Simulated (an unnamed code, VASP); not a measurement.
# Cross-check of TiO2 between VASP and the unnamed code

One calculation is typed for both programs; each brings its own data sets. How far apart do they land? The cell is taken from a series of runs on this material, whose earlier steps may have relaxed, scaled, displaced or heated it; both programs get it as it stands.

Calculated with the unnamed code; plane waves, with VASP 6.6.1 beside it; PBE.

## Step 1: The structure

The cell holds 3 atoms: 1 Ti and 2 O. Its edges and angles: a = 2.989 Å, b = 3.057 Å, c = 28.308 Å, α = 90.0°, β = 90.0°, γ = 119.3°. Vacuum lies along c.

## Step 2: unnamed code: zone-centre phonons, PBE, pair 1

The unnamed code runs on its PAW soft_1 files.

Second derivatives magnify differences that forces hide, and they need a tight electronic threshold.

The input, input.yaml:

```yaml
crystal:
  lattice:
    - [2.9892727574, 0.0, 0.0]
    - [-1.4946363787, 2.6664497312, 0.0]
    - [0.0, 0.0, 28.308]
  atoms:
    - { symbol: Ti, position: [0.0, 0.0, 0.3532570298] }
    - { symbol: O, position: [0.3334242421, 0.6668484841, 0.3867023226] }
    - { symbol: O, position: [0.6665757579, 0.3331515159, 0.319811737] }
  periodic: [true, true, false]
kpoints:
  mp_grid: { grid: [9, 9, 1] }
hamiltonian:
  xc: pbe
  pseudopotentials: { kind: paw, paw: { folder: soft_1 } }
scf:
  occupations: { method: fixed }
output:
  eigenvalues: true
phonons:
  method: dfpt
```

On the command line:

```
$ dft run input.yaml --threads 4 --pin off --max-ram 16384MiB --backend cpu --events-out ev --progress --plain --runs-dir out
```

Numbers of over 12 decimals in the logs are rounded to 6 here.

Log:

```text
Warning: crystal.symmetry: narrowed to the stabiliser of the run's FFT grids — unitary ops 4 → 2. A phonons.method: dfpt run fills in the rows of the dynamical matrix that it does not solve by its symmetry operations, which is exact only for operations that map its FFT grids onto themselves: filled in by any other, the frequencies could depend on the order in which like atoms are typed, or, by more than the grids' own error, on where the crystal sits among the grids' points. Excluded: 2 operations. The run can therefore solve more perturbations, solve them on more k-points, or both, and cost more. [rest of the remark cut]
Engine: dft, aarch64-unknown-linux-gnu
Pseudopotentials: kind: paw
Pseudopotential: Ti, paw, valence charge 12, recommended cutoff 420 eV (normal), soft_1/Ti.paw
Pseudopotential: O, paw, valence charge 6, recommended cutoff 420 eV (normal), soft_1/O.paw
Functional definition: PBE
  parameter kappa = 0.804
  parameter beta = 0.066725
  exchange = pbe_x(kappa = kappa, mu = beta*pi^2/3)
  correlation = pbe_c(beta = beta)
Crystal: 3 atoms, lattice volume = 225.636 Å³
Basis set: ecut = 420 eV, 4351 PW (Γ), exchange–correlation on 48×48×384 points (8 copies of the dense FFT grid, shifted against one another)
Bands: 16, of which v1, the nominal top of the filled ones, is band 12 counted from 1 (11 counted from 0)
Symmetry: 4 space group operations
k-points: 25 of 81 (irreducible under 2 space group operations, time reversal used)
Non-local potential: Ti, projectors of the file, l = 0: 3, l = 1: 2, l = 2: 3, l = 3: 1
Non-local potential: O, projectors of the file, l = 0: 2, l = 1: 2, l = 2: 1
PAW form: soft (Blöchl's): semilocal exchange-correlation on the pseudo side does not see the compensation charge
PAW one-centre angular grid: Ti, 590 points (default); XC on 64 Gauss nodes
PAW one-centre angular grid: O, 110 points (default); XC on 64 Gauss nodes
Initial density: superposition of atomic densities (neutral atoms: chi_scale 0, normalization atom)
Initial wavefunctions: pseudopotential atomic-orbital guess
Functional: x = pbe(κ = 0.804, μ = 0.219515), c = pbe(β = 0.066725)
SCF iter   1: F=—  HF=-3642.974265 eV  |F-HF|=—  |Δ(HF+E_count)|=         —  Δρ=8.98e-2  dr2=1.93e1  ethr=3.10e-3  ⟨swp⟩=6.4  Hψ=2339  notcnv=0  defer=45
preconditioner: auto → none  [insulator: Δε(μ)=6.583 eV  Ē_g=13.165 eV  n_scr=16 (ndim 8)  ℏωp=9.9 eV  f_vac=0.800  ε∞_Penn≈1.6]
SCF iter   2: F=—  HF=-3647.362357 eV  |F-HF|=—  |Δ(HF+E_count)|=    4.39e0  Δρ=2.40e-1  dr2=1.53e2  ethr=3.10e-3  ⟨swp⟩=5.7  Hψ=1685  notcnv=0  defer=42  recentre
SCF iter   3: F=—  HF=-3640.080089 eV  |F-HF|=—  |Δ(HF+E_count)|=    7.28e0  Δρ=5.44e-2  dr2=7.99e0  ethr=3.10e-3  ⟨swp⟩=5.1  Hψ=1546  notcnv=0  defer=45
SCF iter   4: F=—  HF=-3638.599152 eV  |F-HF|=—  |Δ(HF+E_count)|=    1.48e0  Δρ=2.25e-2  dr2=1.43e0  ethr=3.10e-3  ⟨swp⟩=3.4  Hψ=1187  notcnv=0  defer=41
SCF iter   5: F=—  HF=-3638.452533 eV  |F-HF|=—  |Δ(HF+E_count)|=   1.47e-1  Δρ=1.76e-2  dr2=8.79e-1  ethr=3.10e-3  ⟨swp⟩=3.7  Hψ=934  notcnv=0  defer=48
SCF iter   6: F=—  HF=-3638.385276 eV  |F-HF|=—  |Δ(HF+E_count)|=   6.73e-2  Δρ=1.36e-2  dr2=5.39e-1  ethr=3.10e-3  ⟨swp⟩=2.8  Hψ=834  notcnv=0  defer=32
SCF iter   7: F=—  HF=-3638.314949 eV  |F-HF|=—  |Δ(HF+E_count)|=   7.03e-2  Δρ=8.15e-3  dr2=1.91e-1  ethr=2.25e-3  ⟨swp⟩=2.2  Hψ=571  notcnv=0  defer=31
SCF iter   8: F=—  HF=-3638.292445 eV  |F-HF|=—  |Δ(HF+E_count)|=   2.25e-2  Δρ=1.04e-3  dr2=2.39e-3  ethr=7.96e-4  ⟨swp⟩=2.2  Hψ=707  notcnv=0  defer=33
SCF iter   9: F=—  HF=-3638.294116 eV  |F-HF|=—  |Δ(HF+E_count)|=   1.67e-3  Δρ=1.75e-3  dr2=9.31e-3  ethr=9.95e-6  ⟨swp⟩=3.6  Hψ=866  notcnv=0  defer=50
SCF iter  10: F=—  HF=-3638.292645 eV  |F-HF|=—  |Δ(HF+E_count)|=   1.47e-3  Δρ=6.76e-4  dr2=8.66e-4  ethr=9.95e-6  ⟨swp⟩=3.0  Hψ=694  notcnv=0  defer=50
SCF iter  11: F=—  HF=-3638.292448 eV  |F-HF|=—  |Δ(HF+E_count)|=   1.97e-4  Δρ=1.24e-4  dr2=3.93e-5  ethr=3.61e-6  ⟨swp⟩=2.8  Hψ=794  notcnv=0  defer=50
SCF iter  12: F=—  HF=-3638.292450 eV  |F-HF|=—  |Δ(HF+E_count)|=   1.88e-6  Δρ=4.61e-5  dr2=4.45e-6  ethr=1.64e-7  ⟨swp⟩=2.5  Hψ=645  notcnv=0  defer=48
SCF iter  13: F=—  HF=-3638.292450 eV  |F-HF|=—  |Δ(HF+E_count)|=   8.35e-8  Δρ=8.65e-6  dr2=1.36e-7  ethr=1.86e-8  ⟨swp⟩=2.8  Hψ=742  notcnv=0  defer=48
SCF iter  14: F=—  HF=-3638.292517 eV  |F-HF|=—  |Δ(HF+E_count)|=   6.70e-5  Δρ=1.55e-6  dr2=2.19e-9  ethr=5.68e-10  ⟨swp⟩=3.8  Hψ=814  notcnv=0  defer=39
SCF iter  15: F=-3638.292517 eV  HF=-3638.292517 eV  |F-HF|=3.98e-10  |Δ(HF+E_count)|=   4.83e-9  Δρ=2.82e-7  dr2=7.72e-11  ethr=1.00e-12  ⟨swp⟩=14.4  Hψ=4443  notcnv=0
SCF 1 converged in 15 iterations: F = -3638.292517 eV  dr2 = 7.72e-11
  greatest PAW one-centre occupation: 0.999 electrons in one spin orbital (limit 2), on the Ti atom at site 0 (counted from 0), in its partial waves of l = 0
DFPT response loops at Γ: preconditioner auto → none (the input reference at scf.mixing.eps_inf says where Resta's filter doesn't serve); β = 0.50; Broyden in place of MSR1
SCF converged after 15 iterations
Free energy (F): -3638.292517 eV
Harris-Foulkes:  -3638.292517 eV  (|F-HF|=3.98e-10)
Internal energy: -3638.292517 eV  (E = F + TS)
E sigma→0 (E₀):  -3638.292517 eV
Fermi energy:    -8.194708 eV
--- Per-component energies (eV) ---
  E_band       = -595.930717
  E_kinetic    = 613.430495
  E_local      = -41729.980457  (includes V_loc(G=0)·N_el)
  E_nonlocal   = 161.153982
  E_hartree    = 20471.628957
  E_xc         = -259.649902
  E_vxc        = -328.505707  (∫ρ·V_xc dr)
  E_paw        = -1364.247921  (= ΣΔE_a)
  E_vpaw       = -255.288333  (= ΣTr[D̂ρ^β])
  E_aug_tail   = 0.001480  (compensation charges beyond the density's cutoff)
  E_ewald      = 18469.370848
  E_smearing   = -0.000000  (= −TS)
  E_closure    = -0.000000  (closes the sum)
  Σ components = -3638.292517   (vs F -3638.292517, Δ=0.00e0)
--- Band table (eV; the first three rows and the last of 25) ---
  k-point 0: bands = [... 8 lower, -11.6979, -8.8019, -8.4535, -8.3353, -5.6339, -5.5246, -3.8972, -1.5133]
  k-point 1: bands = [... 8 lower, -11.5541, -9.0423, -8.5659, -8.5564, -5.4541, -5.2837, -3.9501, -1.9055]
  k-point 2: bands = [... 8 lower, -11.2257, -9.9820, -8.9947, -8.2638, -5.2106, -4.8677, -4.1467, -2.4734]
  k-point 24: bands = [... 8 lower, -10.7659, -10.0273, -9.8113, -8.4841, -4.9949, -4.5067, -4.4684, -2.2691]
--- Phonons (Γ-DFPT): 9 representative perturbations + reference, on 25 of 81 k-points (Σ response iterations 46) ---
  ASR residual: 4.246e-4 → 0.000e0 eV/Å²; symmetrization residual: 5.687e-6 eV/Å²
  The last average, over the group as it would stand without the narrowing to the FFT grids, took up to 2.242e-6 eV/Å² of the zone centre's force constants
  ASR residual per site (eV/Å²): 4.25e-4 5.48e-5 5.20e-5
  Γ frequencies (cm⁻¹): -123.38 0.00 0.00 0.00 45.24 461.00 480.54 563.77 598.96
  non-analytic LO–TO correction: not included (Born effective charges unavailable; polar crystals: no LO–TO splitting at Γ)
```

Elapsed: 27 s, on 4 threads of Arm Neoverse V1, shared host; peak memory 0.78 GiB.

(Part 1 of 3 ends here.)

[Lines on the potential files, build, host, timing and source positions are cut from VASP's logs without a mark.]

[Logs are printed without paths, hosts, clocks, repeated set-up lines and the standing remarks that a program may print on its own settings, such as how far it seeks lower states.]

[Hosts, paths, dates, database ids (printed as entryN), source tags and the programs' standing remarks are cut or masked in the printed files.]

[VASP runs that did not converge can be left out without a line of their own.]
